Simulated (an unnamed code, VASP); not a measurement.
# Ge in two plane-wave programs

Aim: how closely do two programs agree when they are given the same cell, functional and k mesh? The cell is taken from a series of runs on this material, whose earlier steps may have relaxed, scaled, displaced or heated it; both programs get it as it stands.

Main program and level: unnamed code; plane waves, with VASP 6.6.1 beside it; PBE.

**1. The starting structure**

The cell holds 2 atoms: 2 Ge. Cell: a = 4.044 Å, b = 3.983 Å, c = 25.160 Å, α = 90.0°, β = 90.0°, γ = 120.5°. Vacuum lies along c.

**2. The unnamed code: zone-centre phonons, PBE**

The unnamed code runs on its PAW soft_1 files.

Second derivatives magnify differences that forces hide, and they need a tight electronic threshold.

input.yaml reads:

```yaml
crystal:
  lattice:
    - [4.0435060635, 0.0, 0.0]
    - [-2.0217530318, 3.431743392, 0.0]
    - [0.0, 0.0, 25.16]
  atoms:
    - { symbol: Ge, position: [0.3323396058, 0.6646792117, 0.4112153904] }
    - { symbol: Ge, position: [0.6676603942, 0.3353207883, 0.3836971692] }
  periodic: [true, true, false]
kpoints:
  mp_grid: { grid: [12, 12, 1] }
hamiltonian:
  xc: pbe
  pseudopotentials: { kind: paw, paw: { folder: soft_1 } }
scf:
  occupations: { method: methfessel_paxton, width: 0.2 }
output:
  eigenvalues: true
phonons:
  method: dfpt
```

The run is started by

```console
$ dft run input.yaml --threads 4 --pin off --max-ram 16384MiB --backend cpu --events-out ev --progress --plain --runs-dir out
```

Numbers of over 12 decimals in the logs are rounded to 6 here.

What it wrote:

```text
Warning: crystal.symmetry: narrowed to the stabiliser of the run's FFT grids — unitary ops 4 → 2. A phonons.method: dfpt run fills in the rows of the dynamical matrix that it does not solve by its symmetry operations, which is exact only for operations that map its FFT grids onto themselves: filled in by any other, the frequencies could depend on the order in which like atoms are typed, or, by more than the grids' own error, on where the crystal sits among the grids' points. Excluded: 2 operations. The run can therefore solve more perturbations, solve them on more k-points, or both, and cost more. [rest of the remark cut]
Engine: dft, aarch64-unknown-linux-gnu
Pseudopotentials: kind: paw
Pseudopotential: Ge, paw, valence charge 14, recommended cutoff 420 eV (normal), soft_1/Ge.paw
Functional definition: PBE
  parameter kappa = 0.804
  parameter beta = 0.066725
  exchange = pbe_x(kappa = kappa, mu = beta*pi^2/3)
  correlation = pbe_c(beta = beta)
Crystal: 2 atoms, lattice volume = 349.127 Å³
Basis set: ecut = 420 eV, 6881 PW (Γ), exchange–correlation on 60×60×360 points (8 copies of the dense FFT grid, shifted against one another)
Bands: 18, of which v1, the nominal top of the filled ones, is band 14 counted from 1 (13 counted from 0)
Symmetry: 4 space group operations
k-points: 43 of 144 (irreducible under 2 space group operations, time reversal used)
Non-local potential: Ge, projectors of the file, l = 0: 2, l = 1: 2, l = 2: 3, l = 3: 1
PAW form: soft (Blöchl's): semilocal exchange-correlation on the pseudo side does not see the compensation charge
PAW one-centre angular grid: Ge, 590 points (default); XC on 64 Gauss nodes
Initial density: superposition of atomic densities (neutral atoms: chi_scale 0, normalization atom)
Initial wavefunctions: pseudopotential atomic-orbital guess
Functional: x = pbe(κ = 0.804, μ = 0.219515), c = pbe(β = 0.066725)
iter 1 solved again at ethr=1.98e-3 eV; its pass at ethr=3.10e-3 eV (dr2=5.55e-1 eV) is discarded
SCF iter   1: F=—  HF=-8589.159159 eV  |F-HF|=—  |Δ(HF+E_count)|=         —  Δρ=1.17e-2  dr2=5.59e-1  ethr=1.98e-3  ⟨swp⟩=1.2  Hψ=5899  notcnv=0
preconditioner: auto → LDOS  [metal: Δε(μ)=0.052 eV  Ē_g=8.882 eV  σ=0.200 eV  W_gap=0.22  n_scr=14 (ndim 8)  ℏωp=5.6 eV  f_vac=0.789  D(μ)=0.22/eV (n_scr^D=2)  β→1.0]
SCF iter   2: F=—  HF=-8589.042340 eV  |F-HF|=—  |Δ(HF+E_count)|=   1.17e-1  S|Δr|=    0.00e0  Δρ=3.16e-3  dr2=6.48e-2  ethr=1.98e-3  ⟨swp⟩=4.3  Hψ=2074  notcnv=0
SCF iter   3: F=—  HF=-8589.016426 eV  |F-HF|=—  |Δ(HF+E_count)|=   2.59e-2  S|Δr|=    0.00e0  Δρ=7.51e-4  dr2=2.47e-3  ethr=2.31e-4  ⟨swp⟩=3.4  Hψ=1705  notcnv=0
SCF iter   4: F=—  HF=-8589.015526 eV  |F-HF|=—  |Δ(HF+E_count)|=   9.00e-4  S|Δr|=    0.00e0  Δρ=9.75e-5  dr2=2.68e-5  ethr=8.81e-6  ⟨swp⟩=2.9  Hψ=1553  notcnv=0
SCF iter   5: F=—  HF=-8589.015491 eV  |F-HF|=—  |Δ(HF+E_count)|=   3.54e-5  S|Δr|=    0.00e0  Δρ=5.91e-5  dr2=8.29e-6  ethr=9.59e-8  ⟨swp⟩=3.1  Hψ=1980  notcnv=0
SCF iter   6: F=—  HF=-8589.015483 eV  |F-HF|=—  |Δ(HF+E_count)|=   7.76e-6  S|Δr|=    0.00e0  Δρ=1.33e-5  dr2=4.17e-7  ethr=2.96e-8  ⟨swp⟩=2.0  Hψ=1377  notcnv=0
SCF iter   7: F=—  HF=-8589.015488 eV  |F-HF|=—  |Δ(HF+E_count)|=   4.93e-6  S|Δr|=    0.00e0  Δρ=2.42e-6  dr2=2.06e-8  ethr=1.49e-9  ⟨swp⟩=2.8  Hψ=1518  notcnv=0
SCF iter   8: F=—  HF=-8589.015488 eV  |F-HF|=—  |Δ(HF+E_count)|=   4.11e-9  S|Δr|=    0.00e0  Δρ=3.76e-7  dr2=5.74e-10  ethr=7.36e-11  ⟨swp⟩=3.0  Hψ=1575  notcnv=0
SCF iter   9: F=-8589.015488 eV  HF=-8589.015488 eV  |F-HF|=3.15e-10  |Δ(HF+E_count)|=   2.69e-9  S|Δr|=    0.00e0  Δρ=3.89e-8  dr2=5.95e-12  ethr=1.00e-12  ⟨swp⟩=11.3  Hψ=6426  notcnv=0
SCF 1 converged in 9 iterations: F = -8589.015488 eV  dr2 = 5.95e-12
  greatest PAW one-centre occupation: 0.998 electrons in one spin orbital (limit 2), on the Ge atom at site 1 (counted from 0), in its partial waves of l = 2
DFPT response loops at Γ: preconditioner auto → none (partly filled bands, converged f_vac=0.804); β = 0.50; Broyden in place of MSR1
SCF converged after 9 iterations
Stability not checked: this state was not tested for a lower state beside it, because cold or Methfessel-Paxton smearing, or corrected tetrahedra, fill the levels in a way that the test cannot read (fill_not_monotonic; see scf.lower_state_search)
Free energy (F): -8589.015488 eV
Harris-Foulkes:  -8589.015488 eV  (|F-HF|=3.15e-10)
Internal energy: -8589.014329 eV  (E = F + TS)
E sigma→0 (E₀):  -8589.015198 eV
Entropy (-TS):   -0.001159 eV (-0.579 meV/atom)
Fermi energy:    -4.463244 eV
Step filling:    the computed levels leave a gap of 0.0437 eV = 0.2 smearing widths at the electron count; against every level under it full and every level over it empty, smearing changes F+E_penalty+E_count by -0.974 meV and its σ→0 estimate by -0.684 meV
--- Per-component energies (eV) ---
  E_band       = -651.113879
  E_kinetic    = 183.332025
  E_local      = -33087.132457  (includes V_loc(G=0)·N_el)
  E_nonlocal   = 432.100467
  E_hartree    = 16262.390359
  E_xc         = -142.205369
  E_vxc        = -128.411798  (∫ρ·V_xc dr)
  E_paw        = -4022.606102  (= ΣΔE_a)
  E_vpaw       = -575.782975  (= ΣTr[D̂ρ^β])
  E_aug_tail   = 0.000032  (compensation charges beyond the density's cutoff)
  E_ewald      = 11785.106715
  E_smearing   = -0.001159  (= −TS)
  E_closure    = 0.000000  (closes the sum)
  Σ components = -8589.015488   (vs F -8589.015488, Δ=0.00e0)
--- Band table (eV; the first three rows and the last of 43) ---
  k-point 0: bands = [... 10 lower, -15.8067, -8.0094, -4.9364, -4.7694, -3.7497, -2.1806, -0.5422, -0.4412]
  k-point 1: bands = [... 10 lower, -15.7274, -8.0445, -5.6592, -5.1059, -2.9197, -2.1394, -0.5368, -0.2379]
  k-point 2: bands = [... 10 lower, -15.4912, -8.3714, -6.5063, -5.4934, -2.4444, -2.0516, -0.2286, 0.1175]
  k-point 42: bands = [... 10 lower, -13.8844, -11.4162, -7.6771, -5.5306, -3.4105, 0.2760, 0.6200, 0.8266]
--- Phonons (Γ-DFPT): 6 representative perturbations + reference, on 43 of 144 k-points (Σ response iterations 18) ---
  ASR residual: 7.190e-5 → 0.000e0 eV/Å²; symmetrization residual: 1.975e-6 eV/Å²
  The last average, over the group as it would stand without the narrowing to the FFT grids, took up to 1.776e-15 eV/Å² of the zone centre's force constants
  ASR residual per site (eV/Å²): 7.19e-5 6.13e-5
  Γ frequencies (cm⁻¹): 0.00 0.00 0.00 172.06 290.36 293.51
  non-analytic LO–TO correction: not included (Born effective charges unavailable; polar crystals: no LO–TO splitting at Γ)
```

It took 36 s on 4 threads of Arm Neoverse V2, shared host; peak memory 1.3 GiB.

(Continued in part 2 of 2.)

[Lines on the potential files, build, host, timing and source positions are cut from VASP's logs without a mark.]

[Logs are printed without paths, hosts, clocks, repeated set-up lines and the standing remarks that a program may print on its own settings, such as how far it seeks lower states.]

[Hosts, paths, dates, database ids (printed as entryN), source tags and the programs' standing remarks are cut or masked in the printed files.]

[VASP runs that did not converge can be left out without a line of their own.]
